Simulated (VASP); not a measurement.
## Sb3I2: relaxation of cell and atoms with PBE

Sb3I2:

```
Sb I
1.0
     5.87349    0.00000    0.00000
     0.00000    5.87349    0.00000
     0.00000    0.00000    5.87349
Sb I
3 2
Cartesian
  2.9367 0.0000 0.0000
  0.0000 2.9367 0.0000
  0.0000 0.0000 2.9367
  0.0000 0.0000 0.0000
  2.9367 2.9367 2.9367
```

The cell was built by a generator and needn't be a form met in nature.

```json
{
  "Program": "VASP 6.6.1",
  "Task": "relaxation of cell and atoms",
  "Functional": "PBE",
  "Potentials or basis": "VASP PAW PBE potentials, release 64 (Sb, I)",
  "Cutoff": "600 eV",
  "k mesh": "4 × 4 × 4",
  "Occupations": "fermi-dirac, width 0.05 eV",
  "Spin": "no spin polarisation",
  "Target pressure": "2 GPa",
  "Further INCAR settings": "ALGO = Fast; EDIFF = 1e-06; IBRION = 2; EDIFFG = -0.01; NSW = 40; ISIF = 3"
}
```

The relaxed volume is 38.41 Å³/atom. The relaxed cell is a = 5.770 Å, b = 5.770 Å, c = 5.770 Å, α = 90.00°, β = 90.00°, γ = 90.00°, the space group after relaxing (to 0.05 Å) is Pm-3m (No. 221) and the energy change on relaxing (the enthalpy is what falls) is +15.6 meV/atom. The ionic steps are 3. The pressure after relaxing is 2.0 GPa. The band gap on the k mesh is none (metal or under the smearing width).

The path:
```
step  energy change (eV)  largest force (eV/Å)  pressure (GPa)  volume (Å³)
   1              0.0000                0.0000            0.43       202.62
   2              0.0888                0.0000            2.15       191.23
   3              0.0779                0.0000            2.00       192.07
```

Final structure:
```
CELL_PARAMETERS angstrom
5.76974 0.00000 0.00000
0.00000 5.76974 0.00000
0.00000 0.00000 5.76974
ATOMIC_POSITIONS crystal
Sb 0.50000 0.00000 0.00000
Sb 0.00000 0.50000 0.00000
Sb 0.00000 0.00000 0.50000
I 0.00000 0.00000 0.00000
I 0.50000 0.50000 0.50000
```

Levels at points of the mesh, in eV from the Fermi level:
```csv
k point,band 11,band 12,band 13,band 14,band 15,band 16,band 17,band 18
"(0.00, 0.00, 0.00)",-2.13,0.15,0.15,0.15,0.94,0.94,0.94,3.64
"(0.50, 0.00, 0.00)",-1.72,-0.38,-0.17,-0.15,0.01,0.01,0.02,0.02
"(0.50, 0.50, 0.00)",-2.10,-1.79,-0.79,-0.79,-0.45,-0.02,0.82,0.82
"(0.50, 0.50, 0.50)",-2.33,-0.42,-0.42,-0.07,-0.07,-0.07,0.26,1.58
```

Wall time 72 s on 1 thread of Intel(R) Xeon(R) Platinum 8488C (Sapphire Rapids) (shared host), peak memory 0.35 GiB.

Caveat: the cell is relaxed towards a set pressure, so the enthalpy falls and the energy may rise; an odd number of electrons without spin polarisation forces a metal; a magnetic or distorted state may lie lower. The run has no spin-orbit coupling, so splittings on I, Sb are missing.

Follow-up:

The output of the VASP run above holds a warning:

```
Your highest band is occupied at some k-points! Unless you are
performing a calculation for an insulator or semiconductor, without
unoccupied bands, you have included TOO FEW BANDS!! Please increase
the parameter NBANDS in file INCAR to ensure that the highest band
is unoccupied at all k-points. It is always recommended to include
a few unoccupied bands to accelerate the convergence of
molecular-dynamics runs (even for insulators or semiconductors),
since the presence of unoccupied bands improves wavefunction
prediction and helps to suppress 'band-crossings'.
```

With 18 bands the highest one wasn't always empty. A run without an empty band can't tell whether further states should be occupied, and if they should, its results are off.

The run was repeated with this line in the INCAR, all else as before:

```
NBANDS = 26
```

The warning no longer appears.

|  | first run | second run |
| --- | --- | --- |
| relaxed volume per atom (Å³) | 38.41 | 38.42 |
| relaxed length of the first cell vector (Å) | 5.770 | 5.770 |

Here the values hardly move, which could only be known by checking.

Both runs used VASP 6.6.1, the later one in a build with local bug fixes. The second took 102 s on one core of an Intel Xeon 6975P-C, on a shared host.

Launch command:

```sh
cat potpaw_PBE.64/Sb/POTCAR potpaw_PBE.64/I/POTCAR > POTCAR
mpirun -np 1 vasp_std > vasp.out
```
